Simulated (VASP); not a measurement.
# Si5C (P4/mmm) in VASP: notebook

Runs on Si5C. Level: PBE. Tasks: single point, relaxation of cell and atoms.

Program: VASP 6.6.1. These are calculated values, not measurements. Logs are shortened: lines on timing, memory, paths and dates and some standing lists are left out, and cuts for length are marked.

**1. The cell of the first run**

Symmetry: P4/mmm, No. 123, tetragonal system. The conventional cell has a = 2.715 Å, b = 2.715 Å, c = 10.416 Å, α = 90.00°, β = 90.00°, γ = 90.00°. Within 3.0 Å of Si (site symmetry 4mm) lie 4 C at 2.26 Å and 9 Si at 2.38 to 2.85 Å. Si (site symmetry 4mm) has 12 Si at 2.71 to 2.85 Å and 1 C at 3.29 Å within 3.6 Å. Si (site symmetry 4/mmm) has 12 Si at 2.71 Å within 3.6 Å. C (site symmetry 4/mmm) has 8 Si at 2.26 Å and 4 C at 2.71 Å within 3.0 Å.

**2. Single point, PBE**

The input, INCAR:

```
PREC = Accurate
ENCUT = 520
EDIFF = 1E-6
ISMEAR = 0
SIGMA = 0.1
LREAL = False
LASPH = True
NELM = 80
ALGO = Normal
ISIF = 2
LWAVE = False
LCHARG = False
GGA = PE
NBANDS = 21
```

The input, KPOINTS:

```
regular mesh
0
Gamma
  6 6 2
```

The input, POSCAR:

```
Si5C
1.0
    2.7148010627      0.0000000000      0.0000000000
    0.0000000000      2.7148010627      0.0000000000
    0.0000000000      0.0000000000     10.4158395724
Si C
5 1
Direct
    0.5000000000      0.5000000000      0.1144019066
    0.0000000000      0.0000000000      0.3162549157
    0.5000000000      0.5000000000      0.5000000000
    0.0000000000      0.0000000000      0.6837450843
    0.5000000000      0.5000000000      0.8855980934
    0.0000000000      0.0000000000      0.0000000000
```

Potentials or basis: VASP PAW PBE potentials, release 64 (Si, C).

Run with:

```console
> cat potpaw_PBE.64/Si/POTCAR potpaw_PBE.64/C/POTCAR > POTCAR
> mpirun -np 1 vasp_std > vasp.out
```

OUTCAR:

```text
PREC = Accurate
   ENCUT = 520
   EDIFF = 1E-6
   ISMEAR = 0
   LREAL = False
   LASPH = True
   NELM = 80
   ISIF = 2
   GGA = PE

 ion  position               nearest neighbor table
   1  0.500  0.500  0.114-   6 2.26   6 2.26   6 2.26   6 2.26   5 2.38   2 2.85   2 2.85   2 2.85
                             2 2.85
   2  0.000  0.000  0.316-   3 2.71   3 2.71   3 2.71   3 2.71   1 2.85   1 2.85   1 2.85   1 2.85

   3  0.500  0.500  0.500-   2 2.71   4 2.71   2 2.71   4 2.71   2 2.71   4 2.71   2 2.71   4 2.71

   4  0.000  0.000  0.684-   3 2.71   3 2.71   3 2.71   3 2.71   5 2.85   5 2.85   5 2.85   5 2.85

   5  0.500  0.500  0.886-   6 2.26   6 2.26   6 2.26   6 2.26   1 2.38   4 2.85   4 2.85   4 2.85
                             4 2.85
   6  0.000  0.000  0.000-   1 2.26   5 2.26   1 2.26   5 2.26   1 2.26   5 2.26   1 2.26   5 2.26

  LATTYP: Found a simple tetragonal cell.
 ALAT       =     2.7148010627
 C/A-ratio  =     3.8366861261

  Lattice vectors:

 A1 = (   2.7148010627,   0.0000000000,   0.0000000000)
 A2 = (   0.0000000000,   2.7148010627,   0.0000000000)
 A3 = (   0.0000000000,   0.0000000000,  10.4158395724)

Analysis of symmetry for initial positions (statically):
=====================================================================
 Subroutine PRICEL returns:
 Original cell was already a primitive cell.

 Routine SETGRP: Setting up the symmetry group for a
 simple tetragonal supercell.

 Subroutine GETGRP returns: Found 16 space group operations
 (whereof 16 operations were pure point group operations)
 out of a pool of 16 trial point group operations.

The static configuration has the point symmetry D_4h.

Analysis of symmetry for dynamics (positions and initial velocities):
=====================================================================
 Subroutine PRICEL returns:
 Original cell was already a primitive cell.

 Routine SETGRP: Setting up the symmetry group for a
 simple tetragonal supercell.

 Subroutine GETGRP returns: Found 16 space group operations
 (whereof 16 operations were pure point group operations)
 out of a pool of 16 trial point group operations.

The dynamic configuration has the point symmetry D_4h.

 Subroutine INISYM returns: Found 16 space group operations
 (whereof 16 operations are pure point group operations),
 and found     1 'primitive' translations

----------------------------------------------------------------------------------------

                                     Primitive cell

  volume of cell :      76.7662

  direct lattice vectors                    reciprocal lattice vectors
     2.714801063  0.000000000  0.000000000     0.368351116  0.000000000  0.000000000
     0.000000000  2.714801063  0.000000000     0.000000000  0.368351116  0.000000000
     0.000000000  0.000000000 10.415839572     0.000000000  0.000000000  0.096007623

  length of vectors
     2.714801063  2.714801063 10.415839572     0.368351116  0.368351116  0.096007623

  position of ions in fractional coordinates (direct lattice)
     0.500000000  0.500000000  0.114401907
     0.000000000  0.000000000  0.316254916
     0.500000000  0.500000000  0.500000000
     0.000000000  0.000000000  0.683745084
     0.500000000  0.500000000  0.885598093
     0.000000000  0.000000000  0.000000000

  ion indices of the primitive-cell ions
   primitive index   ion index
                 1           1
                 2           2
                 3           3
                 4           4
                 5           5
                 6           6

----------------------------------------------------------------------------------------

 KPOINTS: regular mesh

Automatic generation of k-mesh.
 Grid dimensions read from file:
 generate k-points for:    6    6    2

 Generating k-lattice:

  Cartesian coordinates                     Fractional coordinates (reciprocal lattice)
     0.061391853  0.000000000  0.000000000     0.166666667  0.000000000  0.000000000
     0.000000000  0.061391853  0.000000000     0.000000000  0.166666667  0.000000000
     0.000000000  0.000000000  0.048003812     0.000000000  0.000000000  0.500000000

  Length of vectors
     0.061391853  0.061391853  0.048003812

  Shift w.r.t. Gamma in fractional coordinates (k-lattice)
     0.000000000  0.000000000  0.000000000

 Subroutine IBZKPT returns following result:
 ===========================================

 Found     20 irreducible k-points:

 Following reciprocal coordinates:
            Coordinates               Weight
  0.000000  0.000000  0.000000      1.000000
  0.166667  0.000000  0.000000      4.000000
  0.333333  0.000000  0.000000      4.000000
  0.500000  0.000000  0.000000      2.000000
  0.166667  0.166667  0.000000      4.000000
  0.333333  0.166667  0.000000      8.000000
[... 12 lines left out ...]
  0.500000  0.333333  0.500000      4.000000
  0.500000  0.500000  0.500000      1.000000
[... 99 lines left out ...]
      1      -4.2095      2.00000
      2      -1.4190      2.00000
      3      -0.5399      2.00000
      4       1.7306      2.00000
      5       2.5092      2.00000
      6       2.8438      2.00000
[... 13 lines left out ...]
     20      17.4311      0.00000
     21      18.1004      0.00000

 k-point     4 :       0.5000    0.0000    0.0000
  band No.  band energies     occupation
      1      -2.2218      2.00000
      2      -1.1223      2.00000
      3       1.2140      2.00000
      4       1.2874      2.00000
      5       1.8722      2.00000
      6       2.4134      2.00000
[... 13 lines left out ...]
     20      18.2769      0.00000
     21      18.4214      0.00000

 k-point     5 :       0.1667    0.1667    0.0000
  band No.  band energies     occupation
      1      -5.2003      2.00000
      2      -2.4947      2.00000
      3      -1.6150      2.00000
      4       1.4706      2.00000
      5       1.7490      2.00000
      6       6.0604      2.00000
[... 13 lines left out ...]
     20      16.7007      0.00000
     21      17.7588      0.00000

 k-point     6 :       0.3333    0.1667    0.0000
  band No.  band energies     occupation
      1      -3.7161      2.00000
      2      -0.8819      2.00000
      3      -0.0030      2.00000
      4       2.2064      2.00000
      5       3.0299      2.00000
      6       3.3627      2.00000
[... 13 lines left out ...]
     20      15.6076      0.00000
     21      17.3295      0.00000

 k-point     7 :       0.5000    0.1667    0.0000
  band No.  band energies     occupation
      1      -1.7680      2.00000
      2      -0.5959      2.00000
      3       1.7437      2.00000
      4       1.8195      2.00000
      5       2.4033      2.00000
      6       2.9397      2.00000
[... 13 lines left out ...]
     20      15.1485      0.00000
     21      16.2178      0.00000
[... 195 lines left out ...]
      1      -3.7117      2.00000
      2      -1.0821      2.00000
      3       0.8664      2.00000
      4       1.2620      2.00000
      5       2.2721      2.00000
      6       5.2444      2.00000
[... 13 lines left out ...]
     20      17.0607      0.00000
     21      17.2048      0.00000

 k-point    17 :       0.5000    0.1667    0.5000
  band No.  band energies     occupation
      1      -1.7662      2.00000
      2      -0.5889      2.00000
      3       1.5278      2.00000
      4       1.6478      2.00000
      5       3.1922      2.00000
      6       3.7513      2.00000
[... 13 lines left out ...]
     20      15.5668      0.00000
     21      15.5894      0.00000

 k-point    18 :       0.3333    0.3333    0.5000
  band No.  band energies     occupation
      1      -2.2611      2.00000
      2       0.5292      2.00000
      3       2.3992      2.00000
      4       2.8386      2.00000
      5       3.5235      2.00000
      6       3.8593      2.00000
[... 13 lines left out ...]
     20      13.5191      0.00000
     21      14.4590      0.00000

 k-point    19 :       0.5000    0.3333    0.5000
  band No.  band energies     occupation
      1      -0.4444      2.00000
      2       0.9609      2.00000
      3       3.1137      2.00000
      4       3.2295      2.00000
      5       4.6479      2.00000
      6       5.2515      2.00000
[... 13 lines left out ...]
     20      11.7812      0.00000
     21      14.2157      0.00000

 k-point    20 :       0.5000    0.5000    0.5000
  band No.  band energies     occupation
      1       1.0647      2.00000
      2       2.9020      2.00000
      3       2.9020      2.00000
      4       4.4481      2.00000
      5       5.4030      2.00000
      6       5.4030      2.00000
[... 13 lines left out ...]
     20      12.2645      0.00000
     21      12.5593      0.00000

------------------------ aborting loop because EDIFF is reached ----------------------------------------

  FORCE on cell =-STRESS in cart. coord.  units (eV):
  Direction    XX          YY          ZZ          XY          YZ          ZX
  --------------------------------------------------------------------------------------
  -------------------------------------------------------------------------------------
  Total       -0.0300729     -0.0300729     -0.0377047      0.0000000      0.0000000      0.0000000
  in kB       -0.6276479     -0.6276479     -0.7869292      0.0000000      0.0000000      0.0000000
  external PRESSURE =      -0.6807416 kB  Pullay stress =       0.0000000 kB

 VOLUME and BASIS-vectors are now :
 -----------------------------------------------------------------------------
  energy-cutoff  :      520.00
  volume of cell :       76.77
      direct lattice vectors                 reciprocal lattice vectors
     2.714801063  0.000000000  0.000000000     0.368351116  0.000000000  0.000000000
     0.000000000  2.714801063  0.000000000     0.000000000  0.368351116  0.000000000
     0.000000000  0.000000000 10.415839572     0.000000000  0.000000000  0.096007623

 POSITION                                       TOTAL-FORCE (eV/Angst)
 -----------------------------------------------------------------------------------
      1.35740      1.35740      1.19159         0.000000      0.000000      0.002217
      0.00000      0.00000      3.29406         0.000000     -0.000000     -0.001453
      1.35740      1.35740      5.20792         0.000000      0.000000      0.000000
      0.00000      0.00000      7.12178        -0.000000     -0.000000      0.001453
      1.35740      1.35740      9.22425         0.000000     -0.000000     -0.002217
      0.00000      0.00000      0.00000         0.000000      0.000000      0.000000
 -----------------------------------------------------------------------------------
    total drift:                                0.000000     -0.000000      0.000000

  FREE ENERGIE OF THE ION-ELECTRON SYSTEM (eV)
  ---------------------------------------------------
  free  energy   TOTEN  =       -30.8307565503 eV

  energy  without entropy=      -30.8224295046  energy(sigma->0) =      -30.82659303
```

Run time: 26 s. Hardware: 1 thread of Intel Xeon Platinum 8375C at 2.90GHz (Ice Lake), shared host; peak memory 0.18 GiB.

Results:

| Property | Result |
| --- | --- |
| Free energy | -30.8308 eV |
| Pressure | -0.1 GPa |
| Band gap on the k mesh | zero (bands 12 and 13 overlap by 6.26 eV) |

Forces on the atoms (eV/Å):
```
Si   0.000  0.000  0.002
Si   0.000  0.000 -0.001
Si   0.000  0.000  0.000
Si   0.000  0.000  0.001
Si   0.000  0.000 -0.002
C    0.000  0.000  0.000
```

Levels at points of the mesh, in eV from the Fermi level:
```
           k point  band 7  band 8  band 9  band 10  band 11  band 12  band 13  band 14  band 15  band 16
(0.00, 0.00, 0.00)   -3.12   -1.26   -1.26     1.88     3.22     3.85     3.85     4.54     4.86     4.86
(0.50, 0.00, 0.00)   -5.71   -4.93   -4.88    -4.72    -0.26     0.71     1.25     1.48     1.66     6.20
(0.50, 0.50, 0.00)   -3.95   -3.82   -3.78    -3.78    -3.78    -2.60    -1.61    -0.70    -0.70    -0.62
(0.00, 0.00, 0.50)   -1.26   -1.26   -0.17     0.50     2.15     3.76     3.76     4.82     4.90     5.34
(0.50, 0.00, 0.50)   -6.96   -6.83   -3.03    -2.51    -2.29    -1.42     0.71     3.72     4.50     4.94
(0.50, 0.50, 0.50)   -4.30   -3.94   -3.06    -3.06    -2.78    -2.73    -2.40    -2.40    -1.78    -1.44
```

Caveat: the k points lie up to 0.39 Å⁻¹ apart, too coarse for converged energies and pressures of a metal.

**3. Single point, PBE**

This run uses another cell than the first one, of 14.80 Å³/atom.

The input, INCAR:

```
SYSTEM = Si5C
ALGO = Normal
EDIFF = 1E-6
ENCUT = 520
GGA = PE
ISIF = 2
ISMEAR = 0
LASPH = .True.
LCHARG = .False.
LREAL = .False.
LWAVE = .False.
NBANDS = 21
NELM = 80
PREC = Accurate
SIGMA = 0.1
```

The input, KPOINTS:

```
k-points
0
Gamma
  6 6 2
  0 0 0
```

The input, POSCAR:

```
Si5C
1.0
    2.7558119000      0.0000000000      0.0000000000
    0.0000000000      2.7558119000      0.0000000000
    0.0000000000      0.0000000000     11.6919196900
Si C
5 1
Direct
    0.5000000000      0.5000000000      0.1666666700
    0.0000000000      0.0000000000      0.3333333300
    0.5000000000      0.5000000000      0.5000000000
    0.0000000000      0.0000000000      0.6666666700
    0.5000000000      0.5000000000      0.8333333300
    0.0000000000      0.0000000000      0.0000000000
```

Potentials or basis: VASP PAW PBE potentials, release 64 (Si, C).

Run with:

```console
> cat potpaw_PBE.64/Si/POTCAR potpaw_PBE.64/C/POTCAR > POTCAR
> mpirun -np 1 vasp_std > vasp.out
```

Run time: 32 s. Hardware: 1 thread of Intel Xeon Platinum 8375C at 2.90GHz (Ice Lake), shared host; peak memory 0.18 GiB.

The run converged. Its results:

* Free energy: -28.5409 eV
* Pressure: -8.8 GPa
* Largest force: 1.237 eV/Å
* Band gap on the k mesh: zero (bands 12 and 13 overlap by 6.02 eV)

Forces in eV/Å, atoms in the order of the input:
```
Si   0.000  0.000 -1.237
Si   0.000  0.000 -0.076
Si   0.000  0.000  0.000
Si   0.000  0.000  0.076
Si   0.000  0.000  1.237
C    0.000  0.000  0.000
```

Stress tensor (GPa, compression positive):
```
 -6.47   0.00   0.00
  0.00  -6.47   0.00
  0.00   0.00 -13.59
```

Levels at points of the mesh, in eV from the Fermi level:
| k point | band 10 | band 11 | band 12 | band 13 | band 14 | band 15 |
| --- | --- | --- | --- | --- | --- | --- |
| (0.00, 0.00, 0.00) | 1.77 | 1.77 | 3.51 | 3.51 | 4.30 | 4.30 |
| (0.50, 0.00, 0.00) | -4.50 | -0.84 | -0.33 | 0.10 | 0.15 | 2.74 |
| (0.50, 0.50, 0.00) | -3.43 | -3.29 | -2.77 | -1.18 | -1.18 | -0.56 |
| (0.00, 0.00, 0.50) | 1.77 | 3.45 | 3.45 | 3.90 | 4.49 | 4.49 |
| (0.50, 0.00, 0.50) | -2.71 | -2.69 | -2.24 | 1.91 | 2.44 | 2.52 |
| (0.50, 0.50, 0.50) | -2.53 | -2.53 | -2.51 | -2.51 | -2.51 | -1.33 |

Caveat: the k points lie up to 0.38 Å⁻¹ apart, too coarse for converged energies and pressures of a metal; forces of over 1 eV/Å act on the atoms, so gaps and moduli don't describe the material at rest.

**4. Relaxation of cell and atoms, PBE**

This run uses another cell than the first one, of 14.80 Å³/atom.

The input, INCAR:

```
ALGO = Normal
EDIFF = 1E-6
EDIFFG = -0.04
ENCUT = 600
GGA = PE
IBRION = 2
ISIF = 3
ISMEAR = 0
LASPH = True
LCHARG = False
LREAL = False
LWAVE = False
NELM = 80
NSW = 90
PREC = Accurate
SIGMA = 0.1
```

The input, KPOINTS:

```
k-points
0
Gamma
  6 6 2
```

POSCAR is that of step 3.

Run with:

```console
> cat potpaw_PBE.64/Si/POTCAR potpaw_PBE.64/C/POTCAR > POTCAR
> mpirun -np 1 vasp_std > vasp.out
```

Run time: 5.5 min. Hardware: 1 thread of Intel Xeon Platinum 8375C at 2.90GHz (Ice Lake), shared host; peak memory 0.24 GiB.

It converged, with:

| Item | Value |
| --- | --- |
| Free energy | -30.7487 eV |
| Relaxed volume | 12.56 Å³/atom |
| Relaxed cell | a = 2.858 Å, b = 2.858 Å, c = 9.227 Å, α = 90.00°, β = 90.00°, γ = 90.00° |
| Space group after relaxing (to 0.1 Å) | P4/mmm (No. 123) |
| Energy gained by relaxing | 373.1 meV/atom |
| Ionic steps | 16 |
| Pressure after relaxing | 0.1 GPa |
| Largest force after relaxing | 0.040 eV/Å |

Forces on the atoms (eV/Å):
```
Si   0.000  0.000  0.021
Si   0.000  0.000 -0.040
Si   0.000  0.000  0.000
Si   0.000  0.000  0.040
Si   0.000  0.000 -0.021
C    0.000  0.000  0.000
```

Stress tensor (GPa, compression positive):
```
0.20 0.00 0.00
0.00 0.20 0.00
0.00 0.00 0.04
```

The path:
| step | energy change (eV) | largest force (eV/Å) | pressure (GPa) | volume (Å³) |
| --- | --- | --- | --- | --- |
| 1 | 0.0000 | 1.2213 | -8.70 | 88.79 |
| 2 | -0.6208 | 1.3971 | -0.93 | 78.84 |
| 3 | -0.7325 | 1.6828 | 4.71 | 74.29 |
| 4 | -1.2795 | 1.8276 | 5.03 | 72.66 |
| 5 | -1.5812 | 2.2265 | 19.20 | 66.88 |
| 6 | -1.6293 | 1.4558 | 7.98 | 70.66 |
| 7 | -1.8287 | 1.0293 | 11.41 | 69.15 |
| 8 | -1.9071 | 0.6523 | 14.03 | 68.04 |
| 9 | -1.9450 | 2.0469 | 3.63 | 74.80 |
| 10 | -2.0682 | 1.0532 | 8.19 | 71.42 |
| 11 | -2.2259 | 0.2786 | -2.16 | 76.92 |
| 12 | -2.2362 | 0.1194 | -0.37 | 75.76 |
| 13 | -2.2361 | 0.1130 | -0.49 | 75.85 |
| 14 | -2.2377 | 0.0738 | -0.25 | 75.63 |
| 15 | -2.2380 | 0.0520 | -0.11 | 75.51 |
| 16 | -2.2384 | 0.0398 | 0.15 | 75.37 |

Final structure:
```yaml
crystal:
  lattice:
    - [2.85801, 0.00000, 0.00000]
    - [0.00000, 2.85801, 0.00000]
    - [0.00000, 0.00000, 9.22707]
  atoms:
    - { symbol: Si, position: [0.50000, 0.50000, 0.12763] }
    - { symbol: Si, position: [0.00000, 0.00000, 0.32254] }
    - { symbol: Si, position: [0.50000, 0.50000, 0.50000] }
    - { symbol: Si, position: [0.00000, 0.00000, 0.67746] }
    - { symbol: Si, position: [0.50000, 0.50000, 0.87237] }
    - { symbol: C, position: [0.00000, 0.00000, 0.00000] }
```

Levels at points of the mesh, in eV from the Fermi level:
| k point | band 9 | band 10 | band 11 | band 12 | band 13 | band 14 |
| --- | --- | --- | --- | --- | --- | --- |
| (0.00, 0.00, 0.00) | -0.56 | 0.79 | 1.54 | 1.54 | 2.81 | 2.81 |
| (0.50, 0.00, 0.00) | -4.59 | -4.06 | 0.28 | 1.21 | 3.43 | 3.57 |
| (0.50, 0.50, 0.00) | -4.78 | -4.60 | -4.60 | -4.07 | -1.39 | -0.58 |
| (0.00, 0.00, 0.50) | -0.05 | 1.38 | 1.38 | 2.65 | 3.34 | 3.50 |
| (0.50, 0.00, 0.50) | -1.59 | -1.58 | -1.51 | 0.28 | 0.34 | 4.60 |
| (0.50, 0.50, 0.50) | -3.61 | -3.45 | -3.45 | -3.26 | -2.73 | -2.73 |

Caveat: the k points lie up to 0.37 Å⁻¹ apart in the final cell; the volume moved by over 15 % at a fixed basis, so the end points are rough; the highest band isn't always empty, so the run may have too few bands.

**5. The runs side by side**

```tsv
task	cell	cutoff (eV)	gap on the mesh (eV)	pressure (GPa)	largest force (eV/Å)
single point	a = 2.715, b = 2.715, c = 10.416 Å, 6 atoms, atomic positions A	520	none	-0.1	-
single point	a = 2.756, b = 2.756, c = 11.692 Å, 6 atoms, atomic positions B	520	none	-8.8	1.24
relaxation of cell and atoms	relaxed from a = 2.756, b = 2.756, c = 11.692 Å, 6 atoms, atomic positions B	600	-	0.1	0.04
```

Alike in all rows: level PBE; potentials or basis VASP PAW PBE potentials, release 64 (Si, C); no spin polarisation; k mesh 6 × 6 × 2; smearing gaussian 0.1 eV.

Caveats: all runs use coarse meshes; forces of over 1 eV/Å act on the atoms, so gaps and moduli don't describe the material at rest (at least some runs); the volume moved by over 15 % at a fixed basis, so the end points are rough (at least some runs); the highest band isn't always empty, so the run may have too few bands (at least some runs).

Absolute energies hang on the potentials; compare differences alone.

Checking the settings:

The output of one of the VASP runs behind these results (Si5C, PBE, 6×6×2 mesh) holds a warning:

```
Your highest band is occupied at some k-points! Unless you are
performing a calculation for an insulator or semiconductor, without
unoccupied bands, you have included TOO FEW BANDS!! Please increase
the parameter NBANDS in file INCAR to ensure that the highest band
is unoccupied at all k-points. It is always recommended to include
a few unoccupied bands to accelerate the convergence of
molecular-dynamics runs (even for insulators or semiconductors),
since the presence of unoccupied bands improves wavefunction
prediction and helps to suppress 'band-crossings'.
```

With 16 bands the highest one wasn't always empty. A run without an empty band can't tell whether further states should be occupied, and if they should, its results are off.

So the calculation was run again with this line in the INCAR, and nothing else changed:

```
NBANDS = 23
```

The warning no longer appears.

|  | first run | second run |
| --- | --- | --- |
| energy per atom, σ → 0 (eV) | -5.1241 | -5.1272 |
| relaxed volume per atom (Å³) | 12.56 | 12.54 |
| relaxed length of the first cell vector (Å) | 2.858 | 2.855 |
| relaxed length of the third cell vector (Å) | 9.227 | 9.229 |

With the change the energy per atom falls by 0.0031 eV. As far as this setting goes, the second run's values are the better ones. But the second run ends far from its input cell, whose plane waves it kept, so it should be relaxed again from there. The other settings and the input cell are as before, and weren't tested.

Both runs used VASP 6.6.1, the later one in a build with local bug fixes that don't change this comparison. The second took 7.1 min on one core of an Intel Xeon Platinum 8375C, on a shared host.
